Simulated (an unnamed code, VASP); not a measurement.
# AlP in two plane-wave programs, part 2 of 2

Aim: how closely do two programs agree when they are given the same cell, functional and k mesh?

VASP 6.6.1 and the unnamed code.

So far: Set-up; VASP: G0W0 gap, PBE.

The database entry behind the starting cell differs from later determinations by our own check (0.1 to 0.3 % short, probably kX units), so it need not match the best structure at ambient conditions.

### 3. The unnamed code: G0W0 gap, PBE

Level of this step: the unnamed code beside VASP: G0W0 on Kohn-Sham DFT, plane waves, PBE, G0W0 (unnamed code).

The unnamed code runs on its default PAW (the set named soft_2) files.

The same cell, functional and mesh now go to the unnamed code, which takes its cutoff from its data sets.

File input.yaml:

```yaml
crystal:
  lattice:
    - [0.0, 2.7789547475, 2.7789547475]
    - [2.7789547475, 0.0, 2.7789547475]
    - [2.7789547475, 2.7789547475, 0.0]
  atoms:
    - { symbol: P, position: [0.75, 0.75, 0.75] }
    - { symbol: Al, position: [0.0, 0.0, 0.0] }
hamiltonian:
  xc: pbe
  pseudopotentials: { kind: paw }
kpoints:
  mp_grid: { grid: [6, 6, 6] }
scf:
  occupations: { method: fixed }
gw:
  n_empty_bands: 172
  ecut_chi: 150.0
  qp_bands: [v2, c2]
  qp_kpoints: band_edges
  screening: { model: contour_deformation }
```

Command:

```
$ dft run input.yaml --threads 4 --pin off --max-ram 9216MiB --backend cpu --events-out ev --progress --plain --runs-dir out
```

Numbers of over 12 decimals in the logs are rounded to 6 here.

Output:

```text
Engine: dft, aarch64-unknown-linux-gnu
Pseudopotentials: kind: paw
Pseudopotential: P, paw, valence charge 5, recommended cutoff 420 eV (normal), P.paw
Pseudopotential: Al, paw, valence charge 3, recommended cutoff 420 eV (normal), Al.paw
Functional definition: PBE
  parameter kappa = 0.804
  parameter beta = 0.066725
  exchange = pbe_x(kappa = kappa, mu = beta*pi^2/3)
  correlation = pbe_c(beta = beta)
Crystal: 2 atoms, lattice volume = 42.921 Å³
Basis set: ecut = 420 eV, 869 PW (Γ)
Bands: 8, of which v1, the nominal top of the filled ones, is band 4 counted from 1 (3 counted from 0)
Symmetry: 24 space group operations
Space group: F-43m (ITA 216), of the structure as read, at distance tolerance 3.5e-5 Å
k-points: 16 of 216 (time reversal used)
Non-local potential: P, projectors of the file, l = 0: 2, l = 1: 2, l = 2: 2
Non-local potential: Al, projectors of the file, l = 0: 2, l = 1: 2, l = 2: 1
PAW form: soft (Blöchl's): semilocal exchange-correlation on the pseudo side does not see the compensation charge
PAW one-centre angular grid: P, 110 points (default); XC on 64 Gauss nodes
PAW one-centre angular grid: Al, 110 points (default); XC on 64 Gauss nodes
Initial density: superposition of atomic densities (neutral atoms: chi_scale 0, normalization atom), corrected by the library's trained network
Initial wavefunctions: pseudopotential atomic-orbital guess
Functional: x = pbe(κ = 0.804, μ = 0.219515), c = pbe(β = 0.066725)
SCF iter   1: F=—  HF=-1294.428541 eV  |F-HF|=—  |Δ(HF+E_count)|=         —  Δρ=1.24e-3  dr2=1.13e-3  ethr=1.77e-3  ⟨swp⟩=5.4  Hψ=936  notcnv=0  defer=29
preconditioner: auto → none  [insulator: Δε(μ)=1.663 eV  Ē_g=9.711 eV  n_scr=8 (ndim 8)  ℏωp=16.0 eV  f_vac=0.000  ε∞_Penn≈3.7]
SCF iter   2: F=—  HF=-1294.428257 eV  |F-HF|=—  |Δ(HF+E_count)|=   2.85e-4  Δρ=3.84e-4  dr2=5.47e-5  ethr=1.42e-5  ⟨swp⟩=2.9  Hψ=356  notcnv=0  defer=30
SCF iter   3: F=—  HF=-1294.428309 eV  |F-HF|=—  |Δ(HF+E_count)|=   5.25e-5  Δρ=1.57e-4  dr2=7.71e-6  ethr=6.84e-7  ⟨swp⟩=2.1  Hψ=173  notcnv=0  defer=28
SCF iter   4: F=—  HF=-1294.428320 eV  |F-HF|=—  |Δ(HF+E_count)|=   1.09e-5  Δρ=1.27e-5  dr2=1.04e-7  ethr=9.63e-8  ⟨swp⟩=2.5  Hψ=197  notcnv=0  defer=31
iter 5 did not close the SCF: its close was put off for the readings that it lacked (scf_convergence_deferred on its scf_iter line)
SCF iter   5: F=-1294.428320 eV  HF=-1294.428320 eV  |F-HF|=6.45e-9  |Δ(HF+E_count)|=   2.00e-9  Δρ=4.37e-6  dr2=1.17e-8  ethr=1.30e-9  ⟨swp⟩=2.1  Hψ=196  notcnv=0  defer=31
SCF iter   6: F=-1294.428320 eV  HF=-1294.428320 eV  |F-HF|=7.09e-11  |Δ(HF+E_count)|=   1.63e-9  Δρ=6.30e-7  dr2=1.93e-10  ethr=1.47e-10  ⟨swp⟩=5.7  Hψ=876  notcnv=0
SCF 1 converged in 6 iterations: F = -1294.428320 eV  dr2 = 1.93e-10
  greatest PAW one-centre occupation: 0.779 electrons in one spin orbital (limit 2), on the P atom at site 0 (counted from 0), in its partial waves of l = 0
NSCF: frozen V_eff on 16 k-points
G₀W₀ screening: q 1/16
G₀W₀ screening: q 2/16 (q-point 6)
G₀W₀ screening: q 3/16 (q-point 7)
G₀W₀ screening: q 4/16 (q-point 8)
G₀W₀ screening: q 5/16 (q-point 11)
G₀W₀ screening: q 6/16 (q-point 14)
G₀W₀ screening: q 7/16 (q-point 15)
G₀W₀ screening: q 8/16 (q-point 9)
G₀W₀ screening: q 9/16 (q-point 12)
G₀W₀ screening: q 10/16 (q-point 16)
G₀W₀ screening: q 11/16 (q-point 2)
G₀W₀ screening: q 12/16 (q-point 3)
G₀W₀ screening: q 13/16 (q-point 5)
G₀W₀ screening: q 14/16 (q-point 10)
G₀W₀ screening: q 15/16 (q-point 4)
G₀W₀ screening: q 16/16 (q-point 13)
G₀W₀ self-energy: k 1/9
G₀W₀ self-energy: k 2/9
G₀W₀ self-energy: k 3/9
G₀W₀ self-energy: k 4/9
G₀W₀ self-energy: k 5/9
G₀W₀ self-energy: k 6/9
G₀W₀ self-energy: k 7/9
G₀W₀ self-energy: k 8/9
G₀W₀ self-energy: k 9/9
NSCF: frozen V_eff on 1 k-points
NSCF: frozen V_eff on 1 k-points
SCF converged after 6 iterations
Free energy (F): -1294.428320 eV
Harris-Foulkes:  -1294.428320 eV  (|F-HF|=7.09e-11)
Internal energy: -1294.428320 eV  (E = F + TS)
E sigma→0 (E₀):  -1294.428320 eV
Fermi energy:    4.548451 eV
--- Per-component energies (eV) ---
  E_band       = 1.861101
  E_kinetic    = 92.311858
  E_local      = -86.181453  (includes V_loc(G=0)·N_el)
  E_nonlocal   = 44.191398
  E_hartree    = 26.003683
  E_xc         = -100.909801
  E_vxc        = -89.244844  (∫ρ·V_xc dr)
  E_paw        = -1036.741882  (= ΣΔE_a)
  E_vpaw       = -11.223289  (= ΣTr[D̂ρ^β])
  E_aug_tail   = 0.000001  (compensation charges beyond the density's cutoff)
  E_ewald      = -233.102124
  E_smearing   = -0.000000  (= −TS)
  E_closure    = 0.000000  (closes the sum)
  Σ components = -1294.428320   (vs F -1294.428320, Δ=0.00e0)
--- Band table (eV; the first three rows and the last of 16) ---
  k-point 0: bands = ["-6.6546", "4.5485", "4.5485", "4.5485", "7.4045", "9.0332", "9.0332", "9.0332"]
  k-point 1: bands = ["-6.3702", "2.7152", "4.3183", "4.3183", "7.9108", "9.4478", "9.4478", "9.9345"]
  k-point 2: bands = ["-5.6371", "0.3671", "3.9623", "3.9623", "7.3977", "9.5416", "9.5416", "12.1896"]
  k-point 15: bands = ["-4.4636", "-0.3418", "1.8140", "2.0453", "7.8786", "8.7756", "11.9797", "12.3142"]
--- G₀W₀: contour deformation, 7 samples at zero and on the imaginary axis and 2 off it, 216 q-points, 172 empty bands' worth ---
  eigenvalues of the whole cell's RPA ε∞ on this k-mesh (on a slab, of 1 + 4πα/V) = 8.4218, 8.4218, 8.4218; static W/v taken at q = 0 is 0.118739
  bands read: the sum over 176 bands ends inside a degenerate multiplet in 2 slots, whose members it reads at an even weight; the widest, k=0: bands 175 to 177 (counted from 1) at 2/3 each
  gw.qp_kpoints: band_edges: 9 of 16 stored k-points solved, in 1 pass; an edge of the gap read off the rows below is read off those points alone
    valence top: of the k-points left out ik 7 came nearest to being solved in a further pass, in band 4 (counted from 1, as in the quasiparticle table): it holds the edge there only if its correction is more favourable than any solved in that band by at least 0.784 eV; those differ by 0.078 eV
    conduction bottom: of the k-points left out ik 10 came nearest to being solved in a further pass, in band 5 (counted from 1, as in the quasiparticle table): it holds the edge there only if its correction is more favourable than any solved in that band by at least 0.650 eV; those differ by 0.278 eV
    ik  band        ε_KS         Σx   Σc(E_QP)       V_xc       Z   E_QP_lin       E_QP  E_QP is
     0     3      4.5485   -15.6542     1.2961   -13.6677  0.7575     3.8528     3.8581  root
     0     4      4.5485   -15.6542     1.2961   -13.6677  0.7575     3.8528     3.8581  root
     0     5      7.4045    -8.7032    -4.0893   -13.0522  0.7741     7.6650     7.6642  root
     0     6      9.0332    -6.2271    -4.4060   -10.9255  0.7638     9.3269     9.3257  root
     1     3      4.3183   -15.5821     1.3669   -13.5189  0.7561     3.6164     3.6220  root
     1     4      4.3183   -15.5821     1.3669   -13.5189  0.7561     3.6164     3.6220  root
     1     5      7.9108    -7.6635    -4.1477   -12.0775  0.7719     8.1779     8.1771  root
     1     6      9.4478    -6.1948    -4.5502   -11.0367  0.7579     9.7408     9.7394  root
     2     3      3.9623   -15.6091     1.5185   -13.3776  0.7531     3.2429     3.2492  root
     2     4      3.9623   -15.6091     1.5185   -13.3776  0.7531     3.2429     3.2492  root
     2     5      7.3977    -7.3526    -3.9805   -11.5738  0.7768     7.6390     7.6383  root
     2     6      9.5416    -5.6129    -4.5587   -10.4343  0.7598     9.8054     9.8043  root
     3     3      3.8178   -15.6533     1.5865   -13.3455  0.7518     3.0899     3.0966  root
     3     4      3.8178   -15.6533     1.5865   -13.3455  0.7518     3.0899     3.0966  root
     3     5      7.1652    -7.3991    -3.9111   -11.5417  0.7783     7.3973     7.3967  root
     3     6      9.3433    -5.3765    -4.4826   -10.1058  0.7640     9.5910     9.5900  root
     4     3      3.8479   -15.3512     1.5221   -13.1163  0.7529     3.1286     3.1351  root
     4     4      3.8479   -15.3512     1.5221   -13.1163  0.7529     3.1286     3.1351  root
     4     5      8.0951    -6.1199    -4.1247   -10.4726  0.7736     8.3237     8.3231  root
     4     6      8.9021    -8.0714    -4.3786   -12.6980  0.7613     9.1510     9.1501  root
     6     3      2.6381   -15.1346     1.9351   -12.4710  0.7408     1.9003     1.9095  root
     6     4      3.4114   -15.4680     1.7248   -13.0080  0.7485     2.6687     2.6763  root
     6     5      7.8007    -6.3457    -4.0461   -10.5816  0.7759     7.9910     7.9905  root
     6     6      9.4913    -6.3678    -4.4945   -11.0782  0.7590     9.7079     9.7071  root
[...]
9     3      2.9142   -15.3606     1.9326   -12.6730  0.7431     2.1498     2.1591  root
     9     4      2.9142   -15.3606     1.9326   -12.6730  0.7431     2.1498     2.1591  root
     9     5      6.8084    -5.6269    -3.7824    -9.5169  0.7838     6.9161     6.9159  root
     9     6      7.7350    -5.7709    -4.0168    -9.9609  0.7793     7.9085     7.9081  root
    12     3      2.5562   -15.4131     2.0955   -12.5488  0.7384     1.7768     1.7874  root
    12     4      2.5562   -15.4131     2.0955   -12.5488  0.7384     1.7768     1.7874  root
    12     5      6.2276    -5.1884    -3.6610    -8.8918  0.7879     6.2700     6.2700  root
    12     6      7.0276    -6.0975    -3.8003   -10.0738  0.7830     7.2039     7.2036  root
```

Elapsed: 65 s, on 4 threads of Arm Neoverse N1, shared host; peak memory 0.65 GiB; 4 min of CPU time.

### 4. Comparison

Known differences besides the PAW data sets themselves: the two programs' PAW sets differ in cores and partial waves, which matters most in GW; the cutoff is 420 eV in the unnamed code and 300 eV in VASP; VASP leaves aspherical gradient terms in its spheres out (LASPH is not set), the unnamed code keeps them; the unnamed code integrates over frequency by contour deformation, VASP on a grid of NOMEGA points. Total energies have different zeros and are not compared.

The two programs side by side:

```
                 quantity  unnamed  VASP  difference
G0W0 gap on the mesh (eV)    2.42  2.43       -0.01
    PBE gap under it (eV)    1.68  1.68        0.00
```

### 5. Summary of results

* difference in G0W0 gap on the mesh (G0W0 gap, PBE): -0.0093 eV

**Reading.** The difference in G0W0 gap on the mesh is -0.0093 eV (G0W0 gap, PBE), within the 0.15 eV picked in this series as the mark of a large difference. Differences of this kind measure data sets and numerical settings, not the functional's error against experiment.

[Lines on the potential files, build, host, timing and source positions are cut from VASP's logs without a mark.]

[Logs are printed without paths, hosts, clocks, repeated set-up lines and the standing remarks that a program may print on its own settings, such as how far it seeks lower states.]

[Hosts, paths, dates, database ids (printed as entryN), source tags and the programs' standing remarks are cut or masked in the printed files.]
